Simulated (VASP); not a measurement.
# Be3ZnTe4 (P1) in VASP: relaxation of cell and atoms with PBE

Aim: the relaxation of cell and atoms of Be3ZnTe4 with PBE.

Program: VASP 6.6.1. These are calculated values, not measurements. Logs are shortened: lines on timing, memory, paths and dates and some standing lists are left out, and cuts for length are marked.

## 1. Starting point

The typed cell holds 8 atoms: a = 7.106 Å, b = 7.183 Å, c = 7.097 Å, α = 133.43°, β = 131.62°, γ = 69.62°.

The cell was built by a generator and needn't be a form met in nature.

## 2. Relaxation of cell and atoms, PBE

INCAR reads:

```
PREC     = Normal         # precision mode
ENCUT    = 520            # plane-wave cutoff, eV
EDIFF    = 1E-5           # SCF threshold, eV
ISMEAR   = 0              # smearing method
SIGMA    = 0.05           # smearing width, eV
LREAL    = Auto         
LASPH    = T              # aspherical terms in the spheres
NELM     = 80             # most SCF steps
ALGO     = Fast           # electronic algorithm
ISIF     = 3              # what is computed and relaxed
LWAVE    = F              # write WAVECAR
LCHARG   = F              # write CHGCAR
GGA      = PE             # functional
IBRION   = 2              # ionic algorithm
NSW      = 110            # ionic steps
EDIFFG   = -0.03          # ionic threshold
ISYM     = 0            
KPAR     = 2
```

KPOINTS reads:

```
Automatic mesh
0
Gamma
  4 4 4
```

POSCAR reads:

```
Be3ZnTe4
1.0
   -2.8032110700      2.9161544800      5.8422721900
    2.8766012400     -2.9380725800      5.8900611000
    2.7690213300      2.9038828500     -5.8532622300
Be Zn Te
3 1 4
Direct
    0.4970237100      0.4869782800      0.9840399600
    0.7398251500      0.2243931200      0.4895864400
    0.2493499900      0.7386415400      0.4853354000
    0.9992478300      0.0040484300      0.0184014700
    0.1217033700      0.1227409600      0.4986773500
    0.6176921400      0.5889435500      0.4766529800
    0.8551914400      0.3672097900      0.9999979800
    0.4172875700      0.8354712300      0.9647479700
```

Potentials or basis: VASP PAW PBE potentials, release 64 (Be, Zn, Te).

Launch:

```sh
$ cat potpaw_PBE.64/Be/POTCAR potpaw_PBE.64/Zn/POTCAR potpaw_PBE.64/Te/POTCAR > POTCAR
$ mpirun -np 2 vasp_std > vasp.out
```

OUTCAR:

```text
PREC = Normal
   ENCUT = 520
   EDIFF = 1E-5
   ISMEAR = 0
   LREAL = Auto
   LASPH = T
   NELM = 80
   ISIF = 3
   GGA = PE
   IBRION = 2
   NSW = 110
   EDIFFG = -0.03
   ISYM = 0

 ion  position               nearest neighbor table
   1  0.497  0.487  0.984-   7 2.34   8 2.45   5 2.47   6 2.54
   2  0.740  0.224  0.490-   8 2.40   6 2.50   5 2.52   7 2.53
   3  0.249  0.739  0.485-   8 2.33   6 2.48   5 2.54   7 2.57
   4  0.999  0.004  0.018-   5 2.38   7 2.51   6 2.65   8 2.97
   5  0.122  0.123  0.499-   4 2.38   1 2.47   2 2.52   3 2.54
   6  0.618  0.589  0.477-   3 2.48   2 2.50   1 2.54   4 2.65   8 3.68
   7  0.855  0.367  1.000-   1 2.34   4 2.51   2 2.53   3 2.57
   8  0.417  0.835  0.965-   3 2.33   2 2.40   1 2.45   4 2.97   6 3.68

IMPORTANT INFORMATION: All symmetrisations will be switched off!
NOSYMM: (Re-)initialisation of all symmetry stuff for point group C_1.

----------------------------------------------------------------------------------------

                                     Primitive cell

  volume of cell :     192.7336

  direct lattice vectors                    reciprocal lattice vectors
    -2.803211070  2.916154480  5.842272190     0.000483890  0.171984597  0.085552808
     2.876601240 -2.938072580  5.890061100     0.176587244  0.001196227  0.084132152
     2.769021330  2.903882850 -5.853262230     0.178180412  0.172865428 -0.000791642

  length of vectors
     7.105919617  7.183308774  7.096526859     0.192089090  0.195608550  0.248256605

  position of ions in fractional coordinates (direct lattice)
     0.497023710  0.486978280  0.984039960
     0.739825150  0.224393120  0.489586440
     0.249349990  0.738641540  0.485335400
     0.999247830  0.004048430  0.018401470
     0.121703370  0.122740960  0.498677350
     0.617692140  0.588943550  0.476652980
     0.855191440  0.367209790  0.999997980
     0.417287570  0.835471230  0.964747970

  ion indices of the primitive-cell ions
   primitive index   ion index
                 1           1
                 2           2
                 3           3
                 4           4
                 5           5
                 6           6
                 7           7
                 8           8

----------------------------------------------------------------------------------------

 KPOINTS: Automatic mesh

Automatic generation of k-mesh.
 Grid dimensions read from file:
 generate k-points for:    4    4    4

 Generating k-lattice:

  Cartesian coordinates                     Fractional coordinates (reciprocal lattice)
     0.000120972  0.042996149  0.021388202     0.250000000  0.000000000 -0.000000000
     0.044146811  0.000299057  0.021033038     0.000000000  0.250000000  0.000000000
     0.044545103  0.043216357 -0.000197911     0.000000000 -0.000000000  0.250000000

  Length of vectors
     0.048022273  0.048902137  0.062064151

  Shift w.r.t. Gamma in fractional coordinates (k-lattice)
     0.000000000  0.000000000  0.000000000

 Subroutine IBZKPT returns following result:
 ===========================================

 Found     36 irreducible k-points:

 Following reciprocal coordinates:
            Coordinates               Weight
  0.000000  0.000000  0.000000      1.000000
  0.250000 -0.000000  0.000000      2.000000
  0.500000 -0.000000  0.000000      1.000000
 -0.000000  0.250000  0.000000      2.000000
  0.250000  0.250000  0.000000      2.000000
  0.500000  0.250000  0.000000      2.000000
[... 16 lines left out ...]
 -0.000000 -0.250000  0.250000      2.000000
  0.250000 -0.250000  0.250000      2.000000
 [... further k-points ...]
   k-points           NKPTS =     36   k-points in BZ     NKDIM =     36   number of bands    NBANDS=     26
   number of dos      NEDOS =    301   number of ions     NIONS =      8
   total plane-waves  NPLWV =  64000
   dimension x,y,z NGX =    40 NGY =   40 NGZ =   40
   dimension x,y,z NGXF=    80 NGYF=   80 NGZF=   80
   ions per type =               3   1   4
   NGX,Y,Z   is equivalent  to a cutoff of   9.36,  9.26,  9.37 a.u.
   NGXF,Y,Z  is equivalent  to a cutoff of  18.72, 18.51, 18.74 a.u.
 SYSTEM =  unknown system
   PREC   = normal    normal or accurate (medium, high low for compatibility)
   ISTART =      0    job   : 0-new  1-cont  2-samecut
   ICHARG =      2    charge: 1-file 2-atom 10-const
   ISPIN  =      1    spin polarized calculation?
   LNONCOLLINEAR =      F non collinear calculations
   LSORBIT =      F    spin-orbit coupling
   LASPH  =      T    aspherical Exc in radial PAW
   ENCUT  =  520.0 eV  38.22 Ry    6.18 a.u.  13.21 13.36 13.19*2*pi/ulx,y,z
   NELM   =     80;   NELMIN=  2; NELMDL= -5     # of ELM steps
   EDIFF  = 0.1E-04   stopping-criterion for ELM
   LREAL  =      T    real-space projection
   EDIFFG = -.3E-01   stopping-criterion for IOM
   NSW    =    110    number of steps for IOM
   IBRION =      2    ionic relax: 0-MD 1-quasi-New 2-CG
   NFREE  =      1    steps in history (QN), initial steepest desc. (CG)
   ISIF   =      3    stress and relaxation
   ISYM   =      0    0-nonsym 1-usesym 2-fastsym
   POTIM  = 0.5000    time-step for ionic-motion
   TEBEG  =    0.0;   TEEND  =   0.0 temperature during run
   PSTRESS=    0.0 pullay stress
   NELECT =      42.0000    total number of electrons
   NUPDOWN=      -1.0000    fix difference up-down
   EMIN   =  10.00;   EMAX   =-10.00  energy-range for DOS
   EFERMI =   0.00;   METHOD = LEGACY
   ISMEAR =     0;   SIGMA  =   0.05  broadening in eV -4-tet -1-fermi 0-gaus
   EFERMI_NEDOS =   21; number of points for ismear=-14 and -15
   IALGO  =     68    algorithm
   IMIX   =      4    mixing-type and parameters
     AMIX     =   0.40;   BMIX     =  1.00
     AMIX_MAG =   1.60;   BMIX_MAG =  1.00
  volume/ion in A,a.u.               =      24.09       162.58
  Fermi-wavevector in a.u.,A,eV,Ry     =   0.985157  1.861677 13.204922  0.970534
  Thomas-Fermi vector in A             =   2.116443
   LORBIT       =      0    0 simple, 1 ext, 2 COOP (PROOUT), +10 PAW based schemes
   GGA     = PE    functional components
   LHFCALC =     F    Hartree Fock is set to
   AEXX    =    0.0000 exact exchange contribution
   IVDW    =     0    specifies the selected vdW correction
   LEPSILON=     F    determine dielectric tensor
   LRPA    =     F    only Hartree local field effects (RPA)
 conjugate gradient relaxation of ions
 non-spin polarized calculation
 RMM-DIIS sequential band-by-band and
 Gauss-broadening in eV      SIGMA  =   0.05
  energy-cutoff  :      520.00
  volume of cell :      192.73
 maximum number of plane-waves:      5206
   NGX = 27   NGY = 27   NGZ = 27

--------------------------------------- Ionic step        1  -------------------------------------------

 number of electron      41.9999995 magnetization

 Free energy of the ion-electron system (eV)
  ---------------------------------------------------
  ext. energy  EPLUGINS =         0.00000000
  ---------------------------------------------------
  free energy    TOTEN  =       -27.16563683 eV

  energy without entropy =      -27.16563683  energy(sigma->0) =      -27.16563683

 E-fermi :   4.8945     XC(G=0):  -8.9921

 val. band max:        4.6839866708   @ k =   0.0000   0.0000   0.0000
 cond. band min:       6.3392411891   @ k =   0.5000   0.5000   0.5000
 fundamental gap:      1.6552545183
 Fermi energy:         4.8944704153

 k-point     1 :       0.0000    0.0000    0.0000
  band No.  band energies     occupation
      1      -7.7217      2.00000
      2      -6.2549      2.00000
      3      -6.0556      2.00000
      4      -5.8739      2.00000
      5      -2.5342      2.00000
      6      -2.5122      2.00000
[... 685 lines left out ...]
     25       8.4491      0.00000
     26       9.3378      0.00000

 [... further k-points ...]

------------------------ aborting loop because EDIFF is reached ----------------------------------------

  FORCE on cell =-STRESS in cart. coord.  units (eV):
  Direction    XX          YY          ZZ          XY          YZ          ZX
  --------------------------------------------------------------------------------------
  -------------------------------------------------------------------------------------
  Total        3.3873291      2.3450352      1.1142193      1.5971855     -1.9362413     -1.4842287
  in kB       28.1585704     19.4940719      9.2624075     13.2772633    -16.0958043    -12.3382634
  external PRESSURE =      18.9716833 kB  Pullay stress =       0.0000000 kB
[... 107 lines left out ...]
  FREE ENERGIE OF THE ION-ELECTRON SYSTEM (eV)
  ---------------------------------------------------
  free  energy   TOTEN  =       -27.7228537272 eV

  energy  without entropy=      -27.7228537272  energy(sigma->0) =      -27.72285373

[... ionic steps 4 to 15 ...]

--------------------------------------- Ionic step       16  -------------------------------------------

 number of electron      41.9999987 magnetization

------------------------ aborting loop because EDIFF is reached ----------------------------------------

  FORCE on cell =-STRESS in cart. coord.  units (eV):
  Direction    XX          YY          ZZ          XY          YZ          ZX
  --------------------------------------------------------------------------------------
  -------------------------------------------------------------------------------------
  Total       -0.0061150      0.0084808     -0.0646617      0.0242936     -0.0680882     -0.0407113
  in kB       -0.0502954      0.0697541     -0.5318394      0.1998137     -0.5600220     -0.3348482
  external PRESSURE =      -0.1707936 kB  Pullay stress =       0.0000000 kB
[... 69 lines left out ...]
  energy  without entropy=      -27.9639863907  energy(sigma->0) =      -27.96398639

--------------------------------------- Ionic step       18  -------------------------------------------

 number of electron      41.9999986 magnetization

 Free energy of the ion-electron system (eV)
  ---------------------------------------------------
  ext. energy  EPLUGINS =         0.00000000
  ---------------------------------------------------
  free energy    TOTEN  =       -27.96436365 eV

  energy without entropy =      -27.96436365  energy(sigma->0) =      -27.96436365

 E-fermi :   4.5573     XC(G=0):  -8.9483

 val. band max:        4.3244019591   @ k =   0.0000   0.0000   0.0000
 cond. band min:       6.3252957043   @ k =   0.5000   0.5000   0.5000
 fundamental gap:      2.0008937452
 Fermi energy:         4.5572911778

 k-point     1 :       0.0000    0.0000    0.0000
  band No.  band energies     occupation
      1      -7.6966      2.00000
      2      -6.1208      2.00000
      3      -6.0903      2.00000
      4      -6.0899      2.00000
      5      -2.3660      2.00000
      6      -2.3648      2.00000
[... 685 lines left out ...]
     25       8.3456      0.00000
     26       9.3200      0.00000

 [... further k-points ...]

------------------------ aborting loop because EDIFF is reached ----------------------------------------

  FORCE on cell =-STRESS in cart. coord.  units (eV):
  Direction    XX          YY          ZZ          XY          YZ          ZX
  --------------------------------------------------------------------------------------
  -------------------------------------------------------------------------------------
  Total       -0.0498491     -0.0385000     -0.0607855      0.0014474      0.0133440      0.0176472
  in kB       -0.4097796     -0.3164858     -0.4996818      0.0118981      0.1096929      0.1450669
  external PRESSURE =      -0.4086491 kB  Pullay stress =       0.0000000 kB
[... 23 lines left out ...]
  FREE ENERGIE OF THE ION-ELECTRON SYSTEM (eV)
  ---------------------------------------------------
  free  energy   TOTEN  =       -27.9643636529 eV

  energy  without entropy=      -27.9643636529  energy(sigma->0) =      -27.96436365

 reached required accuracy - stopping structural energy minimisation
```

Wall time 4.4 min (2 MPI ranks of Intel Xeon 6975P-C (Granite Rapids), shared host); peak memory 0.32 GiB.

Results:

| Item | Value |
| --- | --- |
| Free energy | -27.9644 eV |
| Relaxed volume | 24.36 Å³/atom |
| Relaxed cell | a = 7.095 Å, b = 7.095 Å, c = 7.098 Å, α = 131.73°, β = 131.74°, γ = 70.66° |
| Space group after relaxing (to 0.05 Å) | I-42m (No. 121) |
| Energy gained by relaxing | 99.8 meV/atom |
| Ionic steps | 18 |
| Pressure after relaxing | 0.0 GPa |
| Largest force after relaxing | 0.023 eV/Å |
| Band gap on the k mesh | 2.00 eV, indirect (least direct gap 2.10 eV) |

Forces on the atoms (eV/Å):
```
Be   0.001 -0.002  0.005
Be   0.000  0.004  0.011
Be  -0.005 -0.002 -0.007
Zn   0.002  0.001 -0.001
Te  -0.015 -0.002  0.009
Te  -0.009 -0.001 -0.002
Te   0.007 -0.002 -0.001
Te   0.018  0.004 -0.014
```

Step by step:
| step | energy change (eV) | largest force (eV/Å) | pressure (GPa) | volume (Å³) |
| --- | --- | --- | --- | --- |
| 1 | 0.0000 | 2.4544 | 1.90 | 192.73 |
| 2 | -0.5460 | 1.0893 | -1.35 | 200.73 |
| 3 | -0.5572 | 0.9391 | -1.71 | 202.38 |
| 4 | -0.7244 | 0.4786 | -0.40 | 196.06 |
| 5 | -0.7462 | 0.4583 | 0.41 | 193.07 |
| 6 | -0.7760 | 0.2250 | 0.02 | 194.36 |
| 7 | -0.7806 | 0.2182 | -0.09 | 195.13 |
| 8 | -0.7907 | 0.1255 | -0.11 | 195.13 |
| 9 | -0.7920 | 0.1181 | -0.14 | 195.13 |
| 10 | -0.7955 | 0.0809 | 0.10 | 194.29 |
| 11 | -0.7962 | 0.0640 | 0.17 | 193.82 |
| 12 | -0.7951 | 0.0704 | 0.48 | 192.90 |
| 13 | -0.7963 | 0.0577 | 0.27 | 193.61 |
| 14 | -0.7983 | 0.0486 | 0.03 | 194.47 |
| 15 | -0.7984 | 0.0492 | 0.04 | 194.58 |
| 16 | -0.7983 | 0.0584 | -0.02 | 194.79 |
| 17 | -0.7983 | 0.0523 | 0.03 | 194.64 |
| 18 | -0.7987 | 0.0227 | -0.04 | 194.90 |

Final structure:
```cif
data_structure
_symmetry_space_group_name_H-M 'P 1'
_symmetry_Int_Tables_number 1
_cell_length_a 7.0949
_cell_length_b 7.0949
_cell_length_c 7.0984
_cell_angle_alpha 131.731
_cell_angle_beta 131.741
_cell_angle_gamma 70.661
_cell_volume 194.90
loop_
_atom_site_label
_atom_site_type_symbol
_atom_site_fract_x
_atom_site_fract_y
_atom_site_fract_z
_atom_site_occupancy
Be1 Be 0.50003 0.48352 0.99031 1
Be2 Be 0.74862 0.23317 0.48884 1
Be3 Be 0.24938 0.73368 0.48904 1
Zn1 Zn 0.00082 0.98401 0.99104 1
Te1 Te 0.13317 0.11768 0.51856 1
Te2 Te 0.60549 0.58974 0.46245 1
Te3 Te 0.86586 0.37767 0.98903 1
Te4 Te 0.39395 0.84896 0.98817 1
```

Caveat: spin-orbit coupling is left out, which moves the levels of the heavy elements. A k mesh can miss the band edges.

A second look at the settings:

The output of the VASP run above holds a warning:

```
You have a (more or less) 'small supercell' and for smaller cells
it is recommended to use the reciprocal-space projection scheme!
The real-space optimization is not efficient for small cells and it
is also less accurate ...
Therefore, set LREAL=.FALSE. in the INCAR file.
```

LREAL = Auto evaluates the projectors on a real-space grid. That approximation is meant to save time in large cells, and LREAL = .FALSE. avoids its error.

So the calculation was run again with this line in the INCAR, and nothing else changed:

```
LREAL = .FALSE.
```

The warning no longer appears.

|  | first run | second run |
| --- | --- | --- |
| energy per atom, σ → 0 (eV) | -3.4955 | -3.4950 |
| relaxed volume per atom (Å³) | 24.36 | 24.33 |
| relaxed length of the first cell vector (Å) | 7.095 | 7.092 |
| relaxed length of the second cell vector (Å) | 7.095 | 7.091 |
| relaxed length of the third cell vector (Å) | 7.098 | 7.093 |
| gap on the k mesh (eV) | 2.00 | 2.00 |

Here the values hardly move, which could only be known by checking.

Both runs used VASP 6.6.1, the later one in a build with local bug fixes. The second took 9.5 min on one core of an Intel Xeon 6975P-C, on a shared host.
